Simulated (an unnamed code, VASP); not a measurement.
# CsPbBr3: VASP beside the unnamed code

Wanted: the spread between two codes on one cell, functional and k mesh. The cell is taken from a series of runs on this material, whose earlier steps may have relaxed, scaled, displaced or heated it; both programs get it as it stands.

Method: plane waves, with VASP 6.6.1 beside it; HSE06 form with 90 % exact exchange, screening 0.2078 1/A, in the unnamed code.

## (1) The structure

The structure is cubic, space group Pm-3m (No. 221). The conventional cell has a = 5.870 Å, b = 5.870 Å, c = 5.870 Å, α = 90.00°, β = 90.00°, γ = 90.00°. Cs has 12 Br at 4.15 Å nearest. Nearest to Pb lie 6 Br at 2.94 Å. Nearest to Br lie 2 Pb at 2.94 Å and 4 Cs at 4.15 Å. Farther neighbours and most contacts between anions are not listed.

## (2) VASP: G0W0 gap, HSE06 form with 90 % exact exchange, screening 0.2078 1/A

Quasiparticle shifts depend on high empty states and on the cores, so they are the hardest test of two PAW sets.

Lines of VASP's logs that name or quote its potential files are left out.

The run reads the wave functions of an earlier VASP run, which isn't shown here.

INCAR

```
SYSTEM = CsPbBr3
PREC = Accurate
ENCUT = 300
ISMEAR = 0
SIGMA = 0.01
LREAL = .FALSE.
LHFCALC = .TRUE.
AEXX = 0.25
GGA = PE
HFSCREEN = 0.2
LASPH = .TRUE.
NBANDS = 866
PRECFOCK = Fast
ALGO = EVGW0
NELMGW = 1
ENCUTGW = 150
NOMEGA = 64
NBANDSGW = 31
LWAVE = .FALSE.
LCHARG = .FALSE.
```

POSCAR

```
CsPbBr3
1.0
    5.8700000000      0.0000000000      0.0000000000
    0.0000000000      5.8700000000      0.0000000000
    0.0000000000      0.0000000000      5.8700000000
Cs Pb Br
1 1 3
Direct
    0.0000000000      0.0000000000      0.0000000000
    0.5000000000      0.5000000000      0.5000000000
    0.0000000000      0.5000000000      0.5000000000
    0.5000000000      0.0000000000      0.5000000000
    0.5000000000      0.5000000000      0.0000000000
```

KPOINTS

```
Automatic mesh
0
Gamma
2 2 2
0 0 0
```

Potentials, in the order of the species: Cs_sv_GW, Pb_d_GW and Br_GW (PBE family, release 64).

The run is started by

```bash
$ export OMP_NUM_THREADS=4
$ mpirun -np 1 vasp_std
```

Numbers of over 12 decimals in the logs are rounded to 6 here.

The program printed:

```text
[banner, memory and clock lines left out]
running    1 mpi-ranks, on    1 nodes
 distrk:  each k-point on    1 cores,    1 groups
 distr:  one band on    1 cores,    1 groups
 Offloading initialized ...    1 GPUs detected
 POSCAR found type information on POSCAR CsPbBr
 POSCAR found :  3 types and       5 ions
|                                                                             |
|           W    W    AA    RRRRR   N    N  II  N    N   GGGG   !!!           |
|           W    W   A  A   R    R  NN   N  II  NN   N  G    G  !!!           |
|           W    W  A    A  R    R  N N  N  II  N N  N  G       !!!           |
|           W WW W  AAAAAA  RRRRR   N  N N  II  N  N N  G  GGG   !            |
|           WW  WW  A    A  R   R   N   NN  II  N   NN  G    G                |
|           W    W  A    A  R    R  N    N  II  N    N   GGGG   !!!           |
|                                                                             |
|     The default for ENCUTGWSOFT is different in this version of VASP.       |
|     please manually set ENCUTGWSOFT =150 in the INCAR file.                 |
|                                                                             |

 LDA part: xc-table for (Slater+PW92), standard interpolation
 found WAVECAR, reading the header
 POSCAR, INCAR and KPOINTS ok, starting setup
 FFT: planning ... GRIDC
 FFT: planning ... GRID_SOFT
 FFT: planning ... GRID
 reading WAVECAR
 the WAVECAR file was read successfully
 initial charge from wavefunction

 The Fermi energy was updated, please check that it is located mid-gap
 values below the HOMO (VB) or above the LUMO (CB) will cause erroneous energies
 E-fermi :   1.7083

 calculate exact exchange contribution
 the WAVEDER file was read successfully
|                                                                             |
|           W    W    AA    RRRRR   N    N  II  N    N   GGGG   !!!           |
|           W    W   A  A   R    R  NN   N  II  NN   N  G    G  !!!           |
|           W    W  A    A  R    R  N N  N  II  N N  N  G       !!!           |
|           W WW W  AAAAAA  RRRRR   N  N N  II  N  N N  G  GGG   !            |
|           WW  WW  A    A  R   R   N   NN  II  N   NN  G    G                |
|           W    W  A    A  R    R  N    N  II  N    N   GGGG   !!!           |
|                                                                             |
|     Automatic setting of frequency mesh for GW failed. Frequency mesh       |
|     properly not suitable for determining QP energies. Consider             |
|     increasing number of kpoints.                                           |
|                                                                             |

energies w=
    0.000    0.000    1.588    0.000    3.173    0.000    4.752    0.000
    6.320    0.000    7.876    0.000    9.418    0.000   10.942    0.000
   12.448    0.000   13.936    0.000   15.403    0.000   16.850    0.000
   18.279    0.000   19.688    0.000   21.080    0.000   22.455    0.000
   23.816    0.000   25.164    0.000   26.501    0.000   27.829    0.000
   29.151    0.000   30.469    0.000   31.785    0.000   33.103    0.000
   34.426    0.000   35.756    0.000   37.096    0.000   38.451    0.000
   39.823    0.000   41.217    0.000   42.637    0.000   44.088    0.000
   45.575    0.000   47.102    0.000   48.676    0.000   50.305    0.000
   51.994    0.000   53.753    0.000   55.591    0.000   57.518    0.000
   59.547    0.000   61.693    0.000   63.969    0.000   66.396    0.000
   68.996    0.000   71.795    0.000   74.822    0.000   78.116    0.000
   81.719    0.000   85.687    0.000   90.085    0.000   94.997    0.000
  100.526    0.000  106.806    0.000  114.008    0.000  122.360    0.000
  132.167    0.000  143.853    0.000  158.014    0.000  175.528    0.000
  197.736    0.000  226.790    0.000  266.389    0.000  323.458    0.000
 responsefunction array rank=     852
 LDA part: xc-table for (Slater+PW92), standard interpolation

 allocating  64 responsefunctions rank=   852
 shmem allocating  64 responsefunctions rank=   852
 response function shared by NCSHMEM nodes    1
 Doing            64  frequencies on each core in blocks of            64
NQ=   1    0.0000    0.0000    0.0000,
|.........|.........|.........|.........|.........|.........|.........|.........
 performed        524000 updates of chi_q(r,r)
 total number of BLAS operations       3013.07 Gflops
NQ=   2    0.5000    0.0000    0.0000,
|.........|.........|.........|.........|.........|.........|.........|.........
 performed       1263000 updates of chi_q(r,r)
 total number of BLAS operations       7309.03 Gflops
NQ=   3    0.5000    0.5000    0.0000,
|.........|.........|.........|.........|.........|.........|.........|.........
 performed       2002000 updates of chi_q(r,r)
 total number of BLAS operations      11484.83 Gflops
NQ=   4    0.5000    0.5000    0.5000,
|.........|.........|.........|.........|.........|.........|.........|.........
 performed       2526000 updates of chi_q(r,r)
 total number of BLAS operations      14448.30 Gflops
 resolving degeneracies of screened two electron integrals

 calculate QP shifts <psi_nk| G(iteration)W_0 |psi_nk>: iteration 1
 entering main loop
```

OUTCAR, selected parts (step 2):

```text
ion  position               nearest neighbor table
   1  0.000  0.000  0.000-
   2  0.500  0.500  0.500-   3 2.94   4 2.94   5 2.94   5 2.94   4 2.94   3 2.94
   3  0.000  0.500  0.500-   2 2.94   2 2.94
   4  0.500  0.000  0.500-   2 2.94   2 2.94
   5  0.500  0.500  0.000-   2 2.94   2 2.94

  LATTYP: Found a simple cubic cell.
 ALAT       =     5.8700000000

 Subroutine GETGRP returns: Found 48 space group operations
 (whereof 48 operations were pure point group operations)

The static configuration has the point symmetry O_h .

 Found      4 irreducible k-points:

   k-points           NKPTS =      4   k-points in BZ     NKDIM =      8   number of bands    NBANDS=    866

   dimension x,y,z NGX =    36 NGY =   36 NGZ =   36
   dimension x,y,z NGXF=    72 NGYF=   72 NGZF=   72

   ENCUT  =  300.0 eV  22.05 Ry    4.70 a.u.   8.29  8.29  8.29*2*pi/ulx,y,z

   NELECT =      46.0000    total number of electrons

  energy-cutoff  :      300.00
  volume of cell :      202.26
      direct lattice vectors                 reciprocal lattice vectors
     5.870000000  0.000000000  0.000000000     0.170357751  0.000000000  0.000000000
     0.000000000  5.870000000  0.000000000     0.000000000  0.170357751  0.000000000
     0.000000000  0.000000000  5.870000000     0.000000000  0.000000000  0.170357751

 k-points in reciprocal lattice and weights: Automatic mesh
   0.00000000  0.00000000  0.00000000       0.125
   0.50000000  0.00000000  0.00000000       0.375
   0.50000000  0.50000000  0.00000000       0.375
   0.50000000  0.50000000  0.50000000       0.125

 E-fermi :   1.7083

 QP shifts <psi_nk| G(iteration)W_0 |psi_nk>: iteration 1
 for sc-GW calculations column KS-energies equals QP-energies in previous step
 and V_xc(KS)=  KS-energies - (<T + V_ion + V_H > + <T+V_H+V_ion>^1  + <V_x>^1)
 k-point   1 :       0.0000    0.0000    0.0000
  band No.  KS-energies  QP-energies   sigma(KS)   V_xc(KS)     V^pw_x(r,r')   Z            occupation Imag(sigma)
    ...
     20      -1.9352      -2.9605     -14.4354     -13.1737     -16.2931       0.8126       2.0000       0.5566
     21      -1.7879      -2.7624     -14.6405     -13.4420     -16.4366       0.8131       2.0000       0.5419
     22      -1.7879      -2.7624     -14.6405     -13.4420     -16.4366       0.8131       2.0000       0.5419
     23      -1.7879      -2.7624     -14.6405     -13.4420     -16.4366       0.8131       2.0000       0.5419
     24       4.3938       4.6235      -5.5037      -5.7691      -2.4617       0.8656       0.0000      -0.4358
     25       5.5000       5.8379      -5.4867      -5.8770      -2.5228       0.8659       0.0000      -0.4384
     26       5.5000       5.8379      -5.4867      -5.8770      -2.5228       0.8659       0.0000      -0.4384
     27       6.2727       6.6776      -6.2768      -6.7480      -3.1325       0.8594       0.0000      -0.4570
    ...

 k-point   2 :       0.5000    0.0000    0.0000
  band No.  KS-energies  QP-energies   sigma(KS)   V_xc(KS)     V^pw_x(r,r')   Z            occupation Imag(sigma)
    ...
     20      -2.0595      -3.0932     -14.1625     -12.8927     -16.0044       0.8141       2.0000       0.5570
     21      -1.9079      -2.9079     -14.4561     -13.2269     -16.2782       0.8135       2.0000       0.5499
     22      -1.9079      -2.9079     -14.4561     -13.2269     -16.2782       0.8135       2.0000       0.5499
     23      -1.0501      -2.1243     -15.0428     -13.7309     -16.3328       0.8188       2.0000       0.4641
     24       3.9194       4.1201      -9.5335      -9.7722      -6.2247       0.8408       0.0000      -0.4750
     25       5.8938       6.2390      -6.1474      -6.5484      -3.0462       0.8609       0.0000      -0.4581
     26       6.4600       6.6873      -5.7114      -5.9751      -2.5859       0.8616       0.0000      -0.4707
     27       6.5826       7.0360      -6.1946      -6.7211      -3.1370       0.8611       0.0000      -0.4615
    ...

 k-point   3 :       0.5000    0.5000    0.0000
  band No.  KS-energies  QP-energies   sigma(KS)   V_xc(KS)     V^pw_x(r,r')   Z            occupation Imag(sigma)
    ...
     20      -2.1697      -3.2264     -14.1429     -12.8438     -16.0118       0.8133       2.0000       0.5650
     21      -2.0463      -3.0652     -15.0137     -13.7620     -16.8101       0.8141       2.0000       0.5440
     22      -1.4130      -2.3903     -14.8170     -13.6122     -16.5864       0.8112       2.0000       0.5273
     23      -0.2088      -1.3148     -15.0752     -13.7360     -16.0360       0.8259       2.0000       0.4127
     24       3.4025       3.5968      -9.1773      -9.4079      -5.9504       0.8431       0.0000      -0.4529
     25       3.4025       3.5968      -9.1773      -9.4079      -5.9504       0.8431       0.0000      -0.4529
     26       6.3409       6.6377      -9.5434      -9.8968      -6.0752       0.8398       0.0000      -0.5446
     27       6.6793       7.2287      -6.3383      -6.9778      -3.1397       0.8591       0.0000      -0.4711
    ...

 k-point   4 :       0.5000    0.5000    0.5000
  band No.  KS-energies  QP-energies   sigma(KS)   V_xc(KS)     V^pw_x(r,r')   Z            occupation Imag(sigma)
    ...
     20      -1.4017      -2.3788     -14.8417     -13.6375     -16.6131       0.8114       2.0000       0.5274
     21      -1.4017      -2.3788     -14.8417     -13.6375     -16.6131       0.8114       2.0000       0.5274
     22      -1.4017      -2.3788     -14.8417     -13.6375     -16.6131       0.8114       2.0000       0.5274
     23       0.5881      -0.5358     -15.1862     -13.8292     -15.8854       0.8282       2.0000       0.3743
     24       2.8285       3.0151      -8.6501      -8.8704      -5.4867       0.8469       0.0000      -0.4366
     25       2.8285       3.0151      -8.6501      -8.8704      -5.4867       0.8469       0.0000      -0.4366
     26       2.8285       3.0151      -8.6501      -8.8704      -5.4867       0.8469       0.0000      -0.4366
     27       5.9235       6.2470      -5.5670      -5.9419      -2.4450       0.8628       0.0000      -0.4511
    ...
```

The k-mesh is coarse for exact exchange; levels may shift by about 0.1 eV on a finer one. The PAW data sets were made with PBE, which is usual practice but a small mismatch for other functionals.

## Correction: the share of exact exchange, and the frequency grid

The two programs did not start from the same functional. The comparison was meant to have 90 % exact exchange, as the headings say and as the unnamed code was given, but the INCAR of VASP's run of step 2 has AEXX = 0.25. That is a valid input, so VASP had no reason to object, and the first comparison says nothing about the programs. The ground state, the empty bands and the GW step all have to be run again with the right share.

The frequency grid needs mending too. The log has this warning:

```text
 -----------------------------------------------------------------------------
|                                                                             |
|           W    W    AA    RRRRR   N    N  II  N    N   GGGG   !!!           |
|           W    W   A  A   R    R  NN   N  II  NN   N  G    G  !!!           |
|           W    W  A    A  R    R  N N  N  II  N N  N  G       !!!           |
|           W WW W  AAAAAA  RRRRR   N  N N  II  N  N N  G  GGG   !            |
|           WW  WW  A    A  R   R   N   NN  II  N   NN  G    G                |
|           W    W  A    A  R    R  N    N  II  N    N   GGGG   !!!           |
|                                                                             |
|     Automatic setting of frequency mesh for GW failed. Frequency mesh       |
|     properly not suitable for determining QP energies. Consider             |
|     increasing number of kpoints.                                           |
|                                                                             |
 -----------------------------------------------------------------------------
```

The input set NOMEGA = 64 and nothing else about the grid, which reaches 323 eV with a spacing of 1.52 eV near 10 eV. Its first step, 1.59 eV, is too large beside a starting gap of 2.24 eV. The warning suggests more k points, but the grid itself can be refined on the same mesh. Unless CSHIFT is set, fewer frequencies also mean a wider broadening of the response, and a wide broadening shifts the quasiparticle levels.

The rerun takes more frequencies, sets the end of the grid's dense part (OMEGAMAX), and fixes CSHIFT so that grid and broadening can be tested one at a time. After a fresh ground state and empty bands, the GW step runs with these changes:

```diff
-AEXX = 0.25
+AEXX = 0.9
-HFSCREEN = 0.2
+HFSCREEN = 0.2078
-NBANDS = 866
+NBANDS = 867
-NOMEGA = 64
+NOMEGA = 384
+MAXMEM = 1400
+OMEGAMAX = 30
+CSHIFT = 0.2
```

MAXMEM only caps each rank's memory. NBANDS is rounded up to a multiple of the ranks. Started by `mpirun -np 17 vasp_std`, it gives these band edges in OUTCAR:

```text
 k-point   4 :       0.5000    0.5000    0.5000
  band No.  KS-energies  QP-energies   sigma(KS)   V_xc(KS)     V^pw_x(r,r')   Z            occupation Imag(sigma)
    ...
     23      -0.7626      -0.5936     -15.2312     -15.4314     -15.8511       0.8443       2.0000       0.0124
     24       3.6057       3.5049      -8.1174      -7.9997      -5.0222       0.8564       0.0000      -0.0277
```

All runs of the test:

| run | NOMEGA | OMEGAMAX (eV) | CSHIFT (eV) | spacing near 10 eV (eV) | grid warning | gap (eV) |
| --- | --- | --- | --- | --- | --- | --- |
| first run | 64 | default | default | 1.52 | yes | 3.551 |
| with AEXX mended | 64 | default | default | 1.77 | no | 4.436 |
| test | 192 | 30 | 0.4 | 0.31 | no | 4.104 |
| test | 192 | 30 | 0.2 | 0.31 | no | 4.102 |
| rerun | 384 | 30 | 0.2 | 0.15 | no | 4.099 |

Doubling the grid from 192 to 384 points moves the gap by 3 meV, and the warning is gone. Halving the broadening from 0.4 to 0.2 eV moves it by 3 meV. The rerun is thus converged in the frequency integration to about 0.02 eV. The first run was on 1 × NVIDIA H100 80GB HBM3 (shared with other runs) with 1 MPI rank × 4 threads of AMD EPYC 7R13 (Zen 3), shared host. The new runs used another build of VASP 6.6.1, on 17 MPI ranks of AMD EPYC (Zen 3) in a virtual machine, shared host.

The quasiparticle gap on this mesh is 4.10 eV, not 3.55 eV: the first set-up put it 0.55 eV (13 %) too low. Convergence in the bands, the response cutoff and the k mesh is a separate matter, which this test doesn't settle.

[end of part 1 of 2]

[Lines on the potential files, build, host, timing and source positions are cut from VASP's logs without a mark.]

[Logs are printed without paths, hosts, clocks, repeated set-up lines and the standing remarks that a program may print on its own settings, such as how far it seeks lower states.]

[Hosts, paths, dates, database ids (printed as entryN), source tags and the programs' standing remarks are cut or masked in the printed files.]

[VASP runs that did not converge can be left out without a line of their own.]
